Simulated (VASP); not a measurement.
# W16N (a cell with a defect) in VASP: single point with PBE

Aim: the single point of W16N (a cell with a defect) with PBE.

Program: VASP 6.6.1. These are calculated values, not measurements. Logs are shortened: lines on timing, memory, paths and dates and some standing lists are left out, and cuts for length are marked.

## 1. The cell of the first run

The cell holds a defect, 17 atoms: a = 6.517 Å, b = 6.517 Å, c = 6.517 Å, α = 90.00°, β = 90.00°, γ = 90.00°.

## 2. Single point, PBE

INCAR reads:

```
SYSTEM = W16N
PREC = Accurate
ENCUT = 520
EDIFF = 1E-6
ISMEAR = -1
SIGMA = 1.0
LREAL = .False.
LASPH = .True.
NELM = 120
ALGO = Normal
ISIF = 2
LWAVE = .False.
LCHARG = .False.
GGA = PE
NBANDS = 128
GGA_COMPAT = .False.
```

KPOINTS reads:

```
Automatic mesh
0
Gamma
  3 3 3
  0 0 0
```

POSCAR reads:

```
W16N
1.0
    6.5174839000      0.0000000000      0.0000000000
    0.0000000000      6.5174839000      0.0000000000
    0.0000000000      0.0000000000      6.5174839000
W N
16 1
Direct
   -0.0201944496     -0.0003677800     -0.0010663624
    0.2498171112      0.2356984725      0.2349382098
    0.0013787529     -0.0003429237      0.4988960540
    0.2497218290      0.2357184189      0.7628960925
    0.0013885727      0.4997282770     -0.0010341414
    0.2498685114      0.7636469957      0.2349739598
    0.0466238206      0.4996931408      0.4988374425
    0.2498138891      0.7636229067      0.7628512899
    0.5198038157     -0.0003261995     -0.0011214450
    0.7498169654      0.2569997910      0.2562232643
    0.4982270842     -0.0002545461      0.4989592686
    0.7498519482      0.2570266418      0.7416137998
    0.4982175714      0.4996566236     -0.0011047208
    0.7497253656      0.7423536558      0.2562722096
    0.4530117827      0.4995995464      0.4989637182
    0.7498161982      0.7423303339      0.7415714521
    0.7498214150      0.4996957492      0.4989221377
```

Potentials or basis: VASP PAW PBE potentials, release 64 (W_sv, N).

Launch:

```sh
> cat potpaw_PBE.64/W_sv/POTCAR potpaw_PBE.64/N/POTCAR > POTCAR
> mpirun -np 1 vasp_std > vasp.out
```

OUTCAR:

```text
SYSTEM = W16N
   PREC = Accurate
   ENCUT = 520
   EDIFF = 1E-6
   ISMEAR = -1
   LREAL = .False.
   LASPH = .True.
   NELM = 120
   ISIF = 2
   GGA = PE

 ion  position               nearest neighbor table
   1  0.980  1.000  0.999-   4 2.80   2 2.80   6 2.80   8 2.80  10 2.81  16 2.81  12 2.81  14 2.81
                             9 3.00   5 3.26   3 3.26   3 3.26   5 3.26
   2  0.250  0.236  0.235-   7 2.77  15 2.77   9 2.80   1 2.80  11 2.82  13 2.82   3 2.82   5 2.82
                             4 3.08   6 3.08  10 3.26  10 3.26   6 3.44   4 3.44
   3  0.001  1.000  0.499-   4 2.82   6 2.82   8 2.82   2 2.82  16 2.83  10 2.83  14 2.83  12 2.83
                            11 3.24   1 3.26   1 3.26   7 3.27   7 3.27  11 3.28
   4  0.250  0.236  0.763-  15 2.77   7 2.77   1 2.80   9 2.80   3 2.82   5 2.82  11 2.82  13 2.82
                             2 3.08   8 3.08  12 3.26  12 3.27   8 3.44   2 3.44
   5  0.001  0.500  0.999-   6 2.82   4 2.82   8 2.82   2 2.82  10 2.83  16 2.83  12 2.83  14 2.83
                            13 3.24   1 3.26   1 3.26   7 3.27   7 3.27  13 3.28
   6  0.250  0.764  0.235-   7 2.77  15 2.77   9 2.80   1 2.80   5 2.82  13 2.82   3 2.82  11 2.82
                             2 3.08   8 3.08  14 3.26  14 3.27   8 3.44   2 3.44
   7  0.047  0.500  0.499-  17 1.93  15 2.65   6 2.77   2 2.77   8 2.77   4 2.77  10 2.96  14 2.96
                            16 2.96  12 2.96   5 3.27   3 3.27   3 3.27   5 3.27
   8  0.250  0.764  0.763-  15 2.77   7 2.77   9 2.80   1 2.80  13 2.82  11 2.82   3 2.82   5 2.82
                             4 3.08   6 3.08  16 3.26  16 3.26   6 3.44   4 3.44
   9  0.520  1.000  0.999-   6 2.80   8 2.80   2 2.80   4 2.80  14 2.81  12 2.81  16 2.81  10 2.81
                             1 3.00  11 3.26  13 3.26  13 3.26  11 3.26
  10  0.750  0.257  0.256-  17 2.24   1 2.81   9 2.81   5 2.83  11 2.83   3 2.83  13 2.83   7 2.96
                            15 2.96  14 3.16  12 3.16   2 3.26   2 3.26  12 3.35  14 3.35
  11  0.498  1.000  0.499-   2 2.82   4 2.82   8 2.82   6 2.82  12 2.83  10 2.83  14 2.83  16 2.83
                             3 3.24   9 3.26   9 3.26  15 3.27  15 3.27   3 3.28
  12  0.750  0.257  0.742-  17 2.24   9 2.81   1 2.81  13 2.83  11 2.83   5 2.83   3 2.83  15 2.96
                             7 2.96  16 3.16  10 3.16   4 3.26   4 3.27  10 3.35  16 3.35
  13  0.498  0.500  0.999-   2 2.82   8 2.82   6 2.82   4 2.82  12 2.83  14 2.83  10 2.83  16 2.83
                             5 3.24   9 3.26   9 3.26  15 3.27  15 3.27   5 3.28
  14  0.750  0.742  0.256-  17 2.24   9 2.81   1 2.81  11 2.83   3 2.83  13 2.83   5 2.83  15 2.96
                             7 2.96  16 3.16  10 3.16   6 3.26   6 3.27  10 3.35  16 3.35
  15  0.453  0.500  0.499-  17 1.93   7 2.65   4 2.77   8 2.77   2 2.77   6 2.77  12 2.96  14 2.96
                            16 2.96  10 2.96  11 3.27  13 3.27  13 3.27  11 3.27
  16  0.750  0.742  0.742-  17 2.24   1 2.81   9 2.81   3 2.83   5 2.83  13 2.83  11 2.83  15 2.96
                             7 2.96  14 3.16  12 3.16   8 3.26   8 3.26  12 3.35  14 3.35
  17  0.750  0.500  0.499-   7 1.93  15 1.93  16 2.24  14 2.24  12 2.24  10 2.24

  LATTYP: Found a simple cubic cell.
 ALAT       =     6.5174839000

  Lattice vectors:

 A1 = (   6.5174839000,   0.0000000000,   0.0000000000)
 A2 = (   0.0000000000,   6.5174839000,   0.0000000000)
 A3 = (   0.0000000000,   0.0000000000,   6.5174839000)

Analysis of symmetry for initial positions (statically):
=====================================================================
 Subroutine PRICEL returns:
 Original cell was already a primitive cell.

 Routine SETGRP: Setting up the symmetry group for a
 simple cubic supercell.

 Subroutine GETGRP returns: Found  1 space group operations
 (whereof  1 operations were pure point group operations)
 out of a pool of 48 trial point group operations.

The static configuration has the point symmetry C_1 .

Analysis of symmetry for dynamics (positions and initial velocities):
=====================================================================
 Subroutine PRICEL returns:
 Original cell was already a primitive cell.

 Routine SETGRP: Setting up the symmetry group for a
 simple cubic supercell.

 Subroutine GETGRP returns: Found  1 space group operations
 (whereof  1 operations were pure point group operations)
 out of a pool of 48 trial point group operations.

The dynamic configuration has the point symmetry C_1 .

 Subroutine INISYM returns: Found  1 space group operations
 (whereof  1 operations are pure point group operations),
 and found     1 'primitive' translations

----------------------------------------------------------------------------------------

                                     Primitive cell

  volume of cell :     276.8471

[... 64 lines left out ...]

  Shift w.r.t. Gamma in fractional coordinates (k-lattice)
     0.000000000  0.000000000  0.000000000

 Subroutine IBZKPT returns following result:
 ===========================================

 Found     14 irreducible k-points:

 Following reciprocal coordinates:
            Coordinates               Weight
  0.000000  0.000000  0.000000      1.000000
  0.333333  0.000000  0.000000      2.000000
  0.000000  0.333333  0.000000      2.000000
  0.000000  0.000000  0.333333      2.000000
  0.333333  0.333333  0.000000      2.000000
  0.000000  0.333333  0.333333      2.000000
  0.333333  0.000000  0.333333      2.000000
 -0.333333  0.333333  0.000000      2.000000
 -0.333333  0.000000  0.333333      2.000000
  0.000000 -0.333333  0.333333      2.000000
  0.333333  0.333333  0.333333      2.000000
 -0.333333  0.333333  0.333333      2.000000
 -0.333333 -0.333333  0.333333      2.000000
  0.333333 -0.333333  0.333333      2.000000
   k-points           NKPTS =     14   k-points in BZ     NKDIM =     14   number of bands    NBANDS=    128
   number of dos      NEDOS =    301   number of ions     NIONS =     17
   total plane-waves  NPLWV = 110592
   dimension x,y,z NGX =    48 NGY =   48 NGZ =   48
   dimension x,y,z NGXF=    96 NGYF=   96 NGZF=   96
   ions per type =              16   1
   NGX,Y,Z   is equivalent  to a cutoff of  12.24, 12.24, 12.24 a.u.
   NGXF,Y,Z  is equivalent  to a cutoff of  24.49, 24.49, 24.49 a.u.
 SYSTEM =  W16N
   PREC   = accura    normal or accurate (medium, high low for compatibility)
   ISTART =      0    job   : 0-new  1-cont  2-samecut
   ICHARG =      2    charge: 1-file 2-atom 10-const
   ISPIN  =      1    spin polarized calculation?
   LNONCOLLINEAR =      F non collinear calculations
   LSORBIT =      F    spin-orbit coupling
   LASPH  =      T    aspherical Exc in radial PAW
   ENCUT  =  520.0 eV  38.22 Ry    6.18 a.u.  12.12 12.12 12.12*2*pi/ulx,y,z
   NELM   =    120;   NELMIN=  2; NELMDL= -5     # of ELM steps
   EDIFF  = 0.1E-05   stopping-criterion for ELM
   LREAL  =      F    real-space projection
   EDIFFG = 0.1E-04   stopping-criterion for IOM
   NSW    =      0    number of steps for IOM
   IBRION =     -1    ionic relax: 0-MD 1-quasi-New 2-CG
   NFREE  =      0    steps in history (QN), initial steepest desc. (CG)
   ISIF   =      2    stress and relaxation
   ISYM   =      2    0-nonsym 1-usesym 2-fastsym
   POTIM  = 0.5000    time-step for ionic-motion
   TEBEG  =    0.0;   TEEND  =   0.0 temperature during run
   PSTRESS=    0.0 pullay stress
   NELECT =     229.0000    total number of electrons
   NUPDOWN=      -1.0000    fix difference up-down
   EMIN   =  10.00;   EMAX   =-10.00  energy-range for DOS
   EFERMI =   0.00;   METHOD = LEGACY
   ISMEAR =    -1;   SIGMA  =   1.00  broadening in eV -4-tet -1-fermi 0-gaus
   EFERMI_NEDOS =   21; number of points for ismear=-14 and -15
   IALGO  =     38    algorithm
   IMIX   =      4    mixing-type and parameters
     AMIX     =   0.40;   BMIX     =  1.00
     AMIX_MAG =   1.60;   BMIX_MAG =  1.00
  volume/ion in A,a.u.               =      16.29       109.90
  Fermi-wavevector in a.u.,A,eV,Ry     =   1.536762  2.904060 32.132040  2.361638
  Thomas-Fermi vector in A             =   2.643366
   LORBIT       =      0    0 simple, 1 ext, 2 COOP (PROOUT), +10 PAW based schemes
   GGA     = PE    functional components
   LHFCALC =     F    Hartree Fock is set to
   AEXX    =    0.0000 exact exchange contribution
   IVDW    =     0    specifies the selected vdW correction
   LEPSILON=     F    determine dielectric tensor
   LRPA    =     F    only Hartree local field effects (RPA)
 non-spin polarized calculation
  energy-cutoff  :      520.00
  volume of cell :      276.85
 maximum number of plane-waves:      7468
   NGX = 25   NGY = 25   NGZ = 25

 number of electron     229.0000020 magnetization

 Free energy of the ion-electron system (eV)
  ---------------------------------------------------
  ext. energy  EPLUGINS =         0.00000000
  ---------------------------------------------------
  free energy    TOTEN  =      -232.40613070 eV

  energy without entropy =     -194.90805318  energy(sigma->0) =     -213.65709194

 E-fermi :  10.7278     XC(G=0): -13.2411

 val. band max:       10.7024077241   @ k =   0.0000   0.3333   0.3333
 cond. band min:      10.7515432859   @ k =   0.0000   0.3333   0.0000
 fundamental gap:      0.0491355618
 Fermi energy:        10.7277881621

 k-point     1 :       0.0000    0.0000    0.0000
  band No.  band energies     occupation
      1     -63.6795      2.00000
      2     -63.6603      2.00000
      3     -63.6588      2.00000
      4     -63.6531      2.00000
      5     -63.5390      2.00000
      6     -63.4871      2.00000
[... 1795 lines left out ...]
    125      12.2162      0.36831
    126      12.4189      0.31125
 [bands above 126 left out]

------------------------ aborting loop because EDIFF is reached ----------------------------------------

  FORCE on cell =-STRESS in cart. coord.  units (eV):
  Direction    XX          YY          ZZ          XY          YZ          ZX
  --------------------------------------------------------------------------------------
  -------------------------------------------------------------------------------------
  Total       13.1299976     -3.9213318     -4.0851466      0.0113467      0.0030818     -0.0199966
  in kB       75.9863052    -22.6936461    -23.6416796      0.0656661      0.0178348     -0.1157251
  external PRESSURE =       9.8836598 kB  Pullay stress =       0.0000000 kB

 VOLUME and BASIS-vectors are now :
 -----------------------------------------------------------------------------
  energy-cutoff  :      520.00
  volume of cell :      276.85
      direct lattice vectors                 reciprocal lattice vectors
     6.517483900  0.000000000  0.000000000     0.153433444  0.000000000  0.000000000
     0.000000000  6.517483900  0.000000000     0.000000000  0.153433444  0.000000000
     0.000000000  0.000000000  6.517483900     0.000000000  0.000000000  0.153433444

 POSITION                                       TOTAL-FORCE (eV/Angst)
 -----------------------------------------------------------------------------------
      6.38587      6.51509      6.51053        -0.184424     -0.000736      0.000429
      1.62818      1.53616      1.53121        -0.000743     -0.072399     -0.064613
      0.00899      6.51525      3.25155         0.012868      0.001035     -0.000477
      1.62756      1.53629      4.97216         0.000350     -0.072734      0.065126
      0.00905      3.25697      6.51074         0.014656      0.000639     -0.000123
      1.62851      4.97706      1.53144         0.000224      0.073160     -0.064861
[... 9 lines left out ...]
      4.88691      4.83813      4.83318        -0.000123     -0.063058     -0.081807
      4.88695      3.25676      3.25172        -0.000832     -0.000348      0.000391
 -----------------------------------------------------------------------------------
    total drift:                                0.000002      0.000152      0.000041

  FREE ENERGIE OF THE ION-ELECTRON SYSTEM (eV)
  ---------------------------------------------------
  free  energy   TOTEN  =      -232.4061306953 eV

  energy  without entropy=     -194.9080531847  energy(sigma->0) =     -213.65709194
```

It took 64 min on 1 thread of Intel Xeon 8259CL, shared host; peak memory 0.54 GiB.

Results:

```yaml
Free_energy: -232.4061 eV
Pressure: 1.0 GPa
Largest_force: 0.184 eV/Å
Band_gap_on_the_k_mesh: zero (an odd number of electrons rules out a gap without spin polarisation)
```

Forces in eV/Å, atoms in the order of the input:
```
W   -0.184 -0.001  0.000
W   -0.001 -0.072 -0.065
W    0.013  0.001  0.000
W    0.000 -0.073  0.065
W    0.015  0.001  0.000
W    0.000  0.073 -0.065
W    0.066  0.000  0.000
W   -0.001  0.073  0.065
W    0.184  0.001 -0.001
W    0.000  0.063  0.081
W   -0.012 -0.001  0.001
W    0.002  0.061 -0.079
W   -0.015 -0.001  0.000
W    0.001 -0.060  0.079
W   -0.067 -0.001  0.000
W    0.000 -0.063 -0.082
N   -0.001  0.000  0.000
```

Levels at points of the mesh, in eV from the Fermi level:
```tsv
k point	band 111	band 112	band 113	band 114	band 115	band 116	band 117	band 118	band 119	band 120
(0.00, 0.00, 0.00)	-0.66	-0.51	-0.51	-0.41	0.04	0.04	0.09	0.14	0.14	0.90
```

Caveat: the highest band isn't always empty, so the run may have too few bands; so wide a smearing shifts energies and pressures; spin-orbit coupling is left out, which moves the levels of the heavy elements.

The gap in the log of VASP goes by the Fermi energy; the results here count the filled bands.

A second look at the settings:

The output of the VASP run above holds a warning:

```
Your highest band is occupied at some k-points! Unless you are
performing a calculation for an insulator or semiconductor, without
unoccupied bands, you have included TOO FEW BANDS!! Please increase
the parameter NBANDS in file INCAR to ensure that the highest band
is unoccupied at all k-points. It is always recommended to include
a few unoccupied bands to accelerate the convergence of
molecular-dynamics runs (even for insulators or semiconductors),
since the presence of unoccupied bands improves wavefunction
prediction and helps to suppress 'band-crossings'.
```

With 128 bands the highest one wasn't always empty. A run without an empty band can't tell whether further states should be occupied, and if they should, its results are off.

So the calculation was run again with this line in the INCAR, all else as before:

```
NBANDS = 180
```

The warning no longer appears.

|  | first run | second run |
| --- | --- | --- |
| energy per atom, σ → 0 (eV) | -12.5681 | -12.4119 |
| pressure (GPa) | 0.99 | 7.27 |
| largest force on an atom (eV/Å) | 0.184 | 0.086 |

With the change the energy per atom rises by 0.1562 eV and the pressure rises by 6.28 GPa. As far as this setting goes, the second run's values are the better ones. The other settings and the input cell are as before, and weren't tested.

Both runs used VASP 6.6.1, the later one in a build with local bug fixes that don't change this comparison. The second took 30 min on one core of an Intel Xeon Platinum 8375C, on a shared host.
